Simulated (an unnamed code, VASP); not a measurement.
SiGeB: VASP beside the unnamed code

INCAR

```
SYSTEM = SiGeB
PREC     = Accurate       ! precision mode
ENCUT    = 600            ! plane-wave cutoff, eV
EDIFF    = 1E-6           ! SCF threshold, eV
ISMEAR   = 0              ! smearing method
SIGMA    = 0.1            ! smearing width, eV
LREAL    = .False.        ! projectors in reciprocal space
LASPH    = .True.         ! aspherical terms in the spheres
NELM     = 100            ! most SCF steps
ALGO     = Normal         ! electronic algorithm
ISIF     = 3              ! what is computed and relaxed
LWAVE    = .False.        ! write WAVECAR
LCHARG   = .False.        ! write CHGCAR
GGA      = PE             ! functional
IBRION   = 2              ! ionic algorithm
NSW      = 100            ! ionic steps
EDIFFG   = -0.01          ! ionic threshold
```

File KPOINTS:

```
Automatic mesh
0
Gamma
  12 12 8
  0 0 0
```

Contents of POSCAR:

```
SiGeB
1.0
    4.4519100822      0.0000000000      0.0000000000
   -2.2259550411      3.8554672265      0.0000000000
    0.0000000000      0.0000000000      4.7555181714
Si Ge B
2 2 2
Direct
    0.3333333333      0.6666666667      0.0000000000
    0.6666666667      0.3333333333      0.0000000000
    0.3333333333      0.6666666667      0.5000000000
    0.6666666667      0.3333333333      0.5000000000
    0.0000000000      0.0000000000      0.5000000000
    0.0000000000      0.0000000000      0.0000000000
```

Input for the unnamed code:

```yaml
crystal:
  lattice:
    - [4.4519100822, 0.0, 0.0]
    - [-2.2259550411, 3.8554672265, 0.0]
    - [0.0, 0.0, 4.7555181714]
  atoms:
    - { symbol: Si, position: [0.3333333333, 0.6666666667, 0.0] }
    - { symbol: Si, position: [0.6666666667, 0.3333333333, 0.0] }
    - { symbol: Ge, position: [0.3333333333, 0.6666666667, 0.5] }
    - { symbol: Ge, position: [0.6666666667, 0.3333333333, 0.5] }
    - { symbol: B, position: [0.0, 0.0, 0.5] }
    - { symbol: B, position: [0.0, 0.0, 0.0] }
basis:
  ecutwfc: 420
kpoints:
  mp_grid: { grid: [12, 12, 8] }
hamiltonian:
  xc: pbe
scf:
  occupations: { method: gaussian, width: 0.1 }
output:
  forces: true
  stress: true
  eigenvalues: true
relax:
  adjacent_minimum: "off"
  f_tol: 0.01
  max_steps: 80
  cell: { stress_tol: 0.05 }
```

Alike in both runs: task relaxation of cell and atoms; functional PBE; k mesh 12 × 12 × 8; occupations gaussian, width 0.1 eV; no spin polarisation.

```csv
,VASP,unnamed code
version,VASP 6.6.1,unnamed code
potentials or method,"VASP PAW PBE potentials, release 64 (Si, Ge_d, B)","scalar-relativistic, plane waves, PAW"
plane-wave cutoff (eV),600,420
valence electrons in the cell,42,42
```

VASP gave:

```
gap on the k mesh at the Fermi level, each at its own relaxed structure (eV) : none
relaxed volume (Å³/atom)                                                     : 13.52
relaxed cell length with the largest relative difference (Å)                 : 4.833
energy change over the relaxation (meV/atom)                                 : -6
```

**Question.** What did the unnamed code give for the same quantities?

**Answer.** gap on the k mesh at the Fermi level, each at its own relaxed structure (eV): none; relaxed volume (Å³/atom): 13.52; relaxed cell length with the largest relative difference (Å): 4.840; energy change over the relaxation (meV/atom): -7.

A gap of «none» marks a metal or a gap that the smearing closes.

Caveats: the bands computed are all filled at some k points, so no gap is given.

Cost of the runs:

- unnamed code: 55 s of wall time on 1 thread of an Arm Neoverse V2, started by `dft run input.yaml --threads 1 --pin off --max-ram 2048MiB --backend cpu --events-out ev --progress --plain --runs-dir out`.

Each time is that of a single run on a shared host, so it is rough. The unnamed code's time covers its whole relaxation, of 5 steps. The unnamed code was a development build. These times show the scale of the cost.

Follow-up:

The output of the VASP run above holds a warning:

```
Your highest band is occupied at some k-points! Unless you are
performing a calculation for an insulator or semiconductor, without
unoccupied bands, you have included TOO FEW BANDS!! Please increase
the parameter NBANDS in file INCAR to ensure that the highest band
is unoccupied at all k-points. It is always recommended to include
a few unoccupied bands to accelerate the convergence of
molecular-dynamics runs (even for insulators or semiconductors),
since the presence of unoccupied bands improves wavefunction
prediction and helps to suppress 'band-crossings'.
```

With 25 bands the highest one wasn't always empty. A run without an empty band can't tell whether further states should be occupied, and if they should, its results are off.

The run was repeated with this line in the INCAR, and nothing else changed:

```
NBANDS = 35
```

The warning no longer appears.

|  | first run | second run |
| --- | --- | --- |
| relaxed volume per atom (Å³) | 13.52 | 13.51 |
| relaxed length of the third cell vector (Å) | 4.833 | 4.839 |

Here the values hardly move, which could only be known by checking.

Both runs used VASP 6.6.1, the later one in a build with local bug fixes.
